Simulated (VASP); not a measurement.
# A VASP study of ZnS (Wurtzite-2H) (SCAN): structure first, properties next, part 2 of 6

What structure does ZnS (Wurtzite-2H) take at this level, and what are its properties? The start is a cell from a database of measured crystal structures.

VASP 6.6.1; SCAN; plane waves and PAW (Zn, S).

So far, gap on the k-mesh (eV): step 2 (relaxing cell and atoms (SCAN)) 2.81.

The database entry behind the starting cell differs from later determinations by our own check (about 0.4 % short), so it need not match the best structure at ambient conditions.

### Step 3. Second relaxation

The basis stayed that of the start cell while the cell moved. A rerun from the cell reached resets it; the error of the finite cutoff stays.

INCAR

```
SYSTEM = ZnS
PREC = Accurate
ENCUT = 400
EDIFF = 1E-06
NELM = 100
ISMEAR = 0
SIGMA = 0.05
LREAL = .FALSE.
ALGO = Normal
METAGGA = SCAN
LASPH = .TRUE.
NBANDS = 24
LORBIT = 11
LWAVE = .FALSE.
LCHARG = .FALSE.
KPAR = 4
IBRION = 2
NSW = 60
ISIF = 3
EDIFFG = -0.01
```

POSCAR

```
ZnS
1.0
    3.7920742120      0.0000000000      0.0000000000
   -1.8960371060      3.2840326006      0.0000000000
    0.0000000000      0.0000000000      6.2029842415
Zn S
2 2
Direct
    0.3333333333      0.6666666667      0.0045551925
    0.6666666667      0.3333333333      0.5045551925
    0.3333333333      0.6666666667      0.3804448075
    0.6666666667      0.3333333333      0.8804448075
```

KPOINTS

```
Automatic mesh
0
Gamma
8 8 5
0 0 0
```

PAW data sets: Zn and S (PBE family, release 64).

On the command line:

```bash
mpirun -np 4 vasp_std
```

What it wrote:

```text
[banner, memory and clock lines left out]
running    4 mpi-ranks, on    1 nodes
 distrk:  each k-point on    1 cores,    4 groups
 distr:  one band on    1 cores,    1 groups

 POSCAR found type information on POSCAR ZnS
 POSCAR found :  2 types and       4 ions
 [... a notice as in an earlier step ...]

 LDA part: xc-table for (None), standard interpolation
 POSCAR, INCAR and KPOINTS ok, starting setup
 FFT: planning ... GRIDC
 FFT: planning ... GRID_SOFT
 FFT: planning ... GRID
 WAVECAR not read
 entering main loop
       N       E                     dE             d eps       ncg     rms          rms(c)
DAV:   1     0.175709917219E+03    0.17571E+03   -0.15324E+04  1440   0.156E+03
DAV:   2    -0.371713721644E+02   -0.21288E+03   -0.20614E+03  1568   0.332E+02
DAV:   3    -0.556356372625E+02   -0.18464E+02   -0.18377E+02  1776   0.105E+02
DAV:   4    -0.559607954386E+02   -0.32516E+00   -0.32504E+00  1704   0.146E+01
DAV:   5    -0.559664846255E+02   -0.56892E-02   -0.56888E-02  1824   0.178E+00    0.106E+01
DAV:   6    -0.499169022382E+02    0.60496E+01   -0.33395E+00  1680   0.485E+01    0.945E+00
DAV:   7    -0.499362741107E+02   -0.19372E-01   -0.15432E+00  1824   0.146E+01    0.510E+00
DAV:   8    -0.499738049302E+02   -0.37531E-01   -0.63406E-02  1664   0.203E+00    0.136E+00
DAV:   9    -0.499724601508E+02    0.13448E-02   -0.86477E-03  1816   0.156E+00    0.183E-01
DAV:  10    -0.499722894413E+02    0.17071E-03   -0.15744E-03  1608   0.310E-01    0.136E-01
DAV:  11    -0.499722915558E+02   -0.21145E-05   -0.57750E-04  2152   0.467E-01    0.521E-02
DAV:  12    -0.499723160954E+02   -0.24540E-04   -0.18056E-04  1912   0.267E-01    0.171E-02
DAV:  13    -0.499723138321E+02    0.22633E-05   -0.18172E-05  1744   0.303E-02    0.135E-02
DAV:  14    -0.499723136543E+02    0.17784E-06   -0.52590E-06  1632   0.163E-02
   1 F= -.49972314E+02 E0= -.49972314E+02  d E =-.499723E+02
 curvature:   0.00 expect dE= 0.000E+00 dE for cont linesearch  0.000E+00
 trial: gam= 0.00000 g(F)=  0.121E-02 g(S)=  0.117E-03 ort = 0.000E+00 (trialstep = 0.100E+01)
 search vector abs. value=  0.132E-02
 bond charge predicted
       N       E                     dE             d eps       ncg     rms          rms(c)
DAV:   1    -0.499733168689E+02   -0.10030E-02   -0.18333E-01  1464   0.279E+00    0.169E-01
DAV:   2    -0.499737368382E+02   -0.41997E-03   -0.36841E-03  1784   0.518E-01    0.826E-02
DAV:   3    -0.499736597636E+02    0.77075E-04   -0.10696E-04  1720   0.931E-02    0.493E-02
DAV:   4    -0.499736279231E+02    0.31840E-04   -0.38054E-05  1800   0.701E-02    0.554E-03
DAV:   5    -0.499736291827E+02   -0.12596E-05   -0.16556E-05  1568   0.415E-02    0.453E-03
DAV:   6    -0.499736293016E+02   -0.11891E-06   -0.17608E-07   840   0.333E-03
   2 F= -.49973629E+02 E0= -.49973629E+02  d E =-.131565E-02
[...]
3 F= -.49973673E+02 E0= -.49973673E+02  d E =-.135941E-02
[...]
4 F= -.49974699E+02 E0= -.49974699E+02  d E =-.238509E-02
[...]
5 F= -.49974813E+02 E0= -.49974813E+02  d E =-.113917E-03
[...]
6 F= -.49974954E+02 E0= -.49974954E+02  d E =-.254890E-03
[...]
7 F= -.49974952E+02 E0= -.49974952E+02  d E =-.252779E-03
 curvature:  -0.40 expect dE=-0.815E-04 dE for cont linesearch -0.944E-08
 trial: gam=-0.01573 g(F)=  0.124E-03 g(S)=  0.792E-04 ort = 0.726E-05 (trialstep = 0.694E+00)
 search vector abs. value=  0.203E-03
 bond charge predicted
       N       E                     dE             d eps       ncg     rms          rms(c)
DAV:   1    -0.499750910604E+02   -0.14001E-03   -0.14171E-02  1504   0.842E-01    0.995E-02
DAV:   2    -0.499750542962E+02    0.36764E-04   -0.71248E-04  1744   0.330E-01    0.415E-02
DAV:   3    -0.499750324649E+02    0.21831E-04   -0.37995E-05  1808   0.631E-02    0.236E-02
DAV:   4    -0.499750269777E+02    0.54872E-05   -0.20547E-05  1792   0.474E-02    0.499E-03
DAV:   5    -0.499750275276E+02   -0.54993E-06   -0.79707E-06  1480   0.283E-02
   8 F= -.49975028E+02 E0= -.49975028E+02  d E =-.760026E-04
 trial-energy change:   -0.000076  1 .order   -0.000079   -0.000141   -0.000017
 step:   0.7870(harm=  0.7870)  dis= 0.00100  next Energy=   -49.975031 (dE=-0.799E-04)
 reached required accuracy - stopping structural energy minimisation
```

Elapsed: 2.4 min, on 4 MPI ranks of Intel Xeon Platinum 8488C (Sapphire Rapids), shared host; peak memory 0.8 GiB; 9.6 min of CPU time.

OUTCAR, selected parts (step 3):

```text
  LATTYP: Found a hexagonal cell.
 ALAT       =     3.7920742120
 C/A-ratio  =     1.6357760673

 Found     30 irreducible k-points:

   dimension x,y,z NGX =    28 NGY =   28 NGZ =   40
   dimension x,y,z NGXF=    56 NGYF=   56 NGZF=   80

   ENCUT  =  400.0 eV  29.40 Ry    5.42 a.u.   6.18  6.18 10.12*2*pi/ulx,y,z

   NELECT =      36.0000    total number of electrons

 E-fermi :   2.2265

 k-point     1 :       0.0000    0.0000    0.0000
  band No.  band energies     occupation
    ...
     14       1.0588      2.00000
     15       1.0588      2.00000
     16       1.8881      2.00000
     17       1.9989      2.00000
     18       1.9989      2.00000
     19       4.7685      0.00000
     20       5.6264      0.00000
     21       8.7709      0.00000
     22       8.7711      0.00000
     23       9.0142      0.00000
    ...

 k-point     2 :       0.1250    0.0000    0.0000
  band No.  band energies     occupation
    ...
     14       0.2715      2.00000
     15       0.8088      2.00000
     16       1.1520      2.00000
     17       1.7467      2.00000
     18       1.8623      2.00000
     19       5.5172      0.00000
     20       6.3098      0.00000
     21       8.3170      0.00000
     22       9.0755      0.00000
     23       9.2944      0.00000
    ...

  Total        0.0061243      0.0061243      0.0106083      0.0000000     -0.0000000      0.0000000
  in kB        0.1266219      0.1266219      0.2193319      0.0000000     -0.0000000      0.0000000
  external PRESSURE =       0.1575252 kB  Pullay stress =       0.0000000 kB

  energy-cutoff  :      400.00
  volume of cell :       77.49
      direct lattice vectors                 reciprocal lattice vectors
     3.788665846  0.000000000  0.000000000     0.263945157  0.152388807 -0.000000000
    -1.894332923  3.281080869  0.000000000     0.000000000  0.304777614 -0.000000000
     0.000000000  0.000000000  6.233780024    -0.000000000 -0.000000000  0.160416312

 POSITION                                       TOTAL-FORCE (eV/Angst)
 -----------------------------------------------------------------------------------
     -0.00000      2.18739      0.03792        -0.000000     -0.000000     -0.003568
      1.89433      1.09369      3.15481        -0.000000     -0.000000     -0.003568
     -0.00000      2.18739      2.36209         0.000000      0.000000      0.003568
      1.89433      1.09369      5.47898         0.000000      0.000000      0.003568
 -----------------------------------------------------------------------------------
    total drift:                                0.000003      0.000006      0.229305

  FREE ENERGIE OF THE ION-ELECTRON SYSTEM (eV)
  ---------------------------------------------------
  free  energy   TOTEN  =       -49.9750275276 eV

  energy  without entropy=      -49.9750275276  energy(sigma->0) =      -49.97502753

 total charge
# of ion       s       p       d       tot
------------------------------------------
    1        0.510   0.493   9.819  10.821
    2        0.510   0.493   9.819  10.821
    3        1.306   2.470   0.000   3.776
    4        1.306   2.470   0.000   3.776
--------------------------------------------------
tot          3.631   5.925  19.638  29.194

[... 5 parts as in an earlier step ...]

[... 6 further parts left out ...]
```

CONTCAR:

```
ZnS
   1.00000000000000
     3.7886658460134766    0.0000000000000000    0.0000000000000000
    -1.8943329230067383    3.2810808690703510    0.0000000000000000
     0.0000000000000000    0.0000000000000000    6.2337800238620691
  Zn              S
     2     2
Direct
     0.3333333332999970    0.6666666667000030    0.0060826721173952
     0.6666666667000030    0.3333333332999970    0.5060826721173952
     0.3333333332999970    0.6666666667000030    0.3789173278826027
     0.6666666667000030    0.3333333332999970    0.8789173278826028
```

Step by step:

```
step  energy less that of the first step (eV)  largest force (eV/Å)  pressure (GPa)  volume (Å³)
   1                                   0.0000                0.0791            0.01        77.25
   2                                  -0.0013                0.0635            0.24        77.26
   3                                  -0.0014                0.1027            0.13        77.28
   4                                  -0.0024                0.0006            0.32        77.27
   5                                  -0.0025                0.0399           -0.16        77.60
   6                                  -0.0026                0.0221            0.06        77.45
   7                                  -0.0026                0.0253            0.02        77.47
   8                                  -0.0027                0.0036            0.02        77.49
```

```
conventional cell, symmetrised  before  after  change
                         a (Å)   3.792  3.789  -0.1 %
                         b (Å)   3.792  3.789  -0.1 %
                         c (Å)   6.203  6.234  +0.5 %
              volume (Å³/atom)   19.31  19.37  +0.3 %
```

Final coordinates:

```xyz
4
Lattice="3.7887 0.0000 0.0000 -1.8943 3.2811 0.0000 0.0000 0.0000 6.2338" Properties=species:S:1:pos:R:3 pbc="T T T"
Zn    0.0000    2.1874    0.0379
Zn    1.8943    1.0937    3.1548
S     0.0000    2.1874    2.3621
S     1.8943    1.0937    5.4790
```

This step gave:

| Quantity | Value |
| --- | --- |
| Fermi energy | 2.227 eV |
| pressure | 0.01575 GPa |
| SCF cycles over all ionic steps | 58 |
| gap on the k-mesh | 2.770 eV |
| least direct gap on the k-mesh | 2.770 eV |

It ends with a largest force of 0.004 eV/Å and a pressure of 0.02 GPa.

[end of part 2 of 6]

[Lines on the potential files, build, host, timing and source positions are cut from VASP's logs without a mark.]

[Logs are printed without paths, hosts, clocks, repeated set-up lines and the standing remarks that a program may print on its own settings, such as how far it seeks lower states.]

[Hosts, paths, dates, database ids (printed as entryN), source tags and the programs' standing remarks are cut or masked in the printed files.]

[In band tables of VASP the shares of atoms and orbitals are scaled to a sum of 1 inside the atoms' spheres.]
